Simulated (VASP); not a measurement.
Runs of VASP 6.6.1 on ReTeOs3. The structure is that of space group Pm-3m (No. 221), or close to it. The cells are those of the table. 

| task | cell | k mesh | cutoff (eV) | gap on the mesh (eV) | pressure (GPa) | relaxed volume (Å³/atom) |
| --- | --- | --- | --- | --- | --- | --- |
| single point | a = 4.745 Å, 5 atoms | 4 × 4 × 4 | 520 | none | (a) | - |
| single point | a = 4.306 Å, 5 atoms | 4 × 4 × 4 | 520 | none | 85.7 | - |
| relaxation of cell and atoms | relaxed from a = 4.306 Å, 5 atoms | 4 × 4 × 4 | 600 | - | 0.3 | 21.23 |
| single point | a = 4.738 Å, 5 atoms | 8 × 8 × 8 | 520 | none | (b) | - |
| relaxation of cell and atoms | relaxed from a = 4.745 Å, 5 atoms | 8 × 8 × 8 | 600 | - | 0.0 | 21.18 |

Alike in all rows: level PBE; potentials or basis VASP PAW PBE potentials, release 64 (Re, Te, Os); no spin polarisation; smearing gaussian 0.1 eV.

Task: Fill in the values left out.

Result: (a) -0.7; (b) -0.8.

Caveats: some runs use coarse meshes; spin-orbit coupling is left out, which moves the levels of the heavy elements; the bands computed are all filled at some k points, so no gap is given (some runs); the volume moved by over 15 % at a fixed basis, so the end points are rough (some runs).

A k mesh can miss the band edges, and the runs leave out spin-orbit coupling on Os, Re, Te.

A gap of «none» marks levels without a gap at the run's occupations.

Wall time of the runs with 5 atoms in the input: PBE single point (3 runs), 31 s to 2.7 min each; PBE cell relaxation (2 runs), 5.1 to 6.2 min each. They ran on one MPI rank of Intel Xeon Platinum 8259CL (Skylake/Cascade Lake). Launch command: `mpirun -np 1 vasp_std > vasp.out`. This isn't a like-for-like benchmark. The hosts were shared, so the times are rough.

A second look at the settings:

The output of some of the VASP runs behind these results holds a warning:

```
Your highest band is occupied at some k-points! Unless you are
performing a calculation for an insulator or semiconductor, without
unoccupied bands, you have included TOO FEW BANDS!! Please increase
the parameter NBANDS in file INCAR to ensure that the highest band
is unoccupied at all k-points. It is always recommended to include
a few unoccupied bands to accelerate the convergence of
molecular-dynamics runs (even for insulators or semiconductors),
since the presence of unoccupied bands improves wavefunction
prediction and helps to suppress 'band-crossings'.
```

With so few bands the highest one wasn't always empty. A run without an empty band can't tell whether further states should be occupied, and if they should, its results are off.

The runs in the next table were repeated with the change shown and all else as before. The warning no longer appears. No other runs are compared here.

| run | change | quantity | first run | second run |
| --- | --- | --- | --- | --- |
| ReTeOs3, PBE, 4×4×4 mesh | NBANDS default → 31 | relaxed volume per atom (Å³) | 21.23 | 21.23 |
| ReTeOs3, PBE, 8×8×8 mesh | NBANDS default → 31 | relaxed volume per atom (Å³) | 21.18 | 21.18 |

The values in the table hardly move, which could only be known by checking.

All runs used VASP 6.6.1, the later ones in a build with local bug fixes. The second runs took 123 s to 5.7 min each on one core of an Intel Xeon, on a shared host.
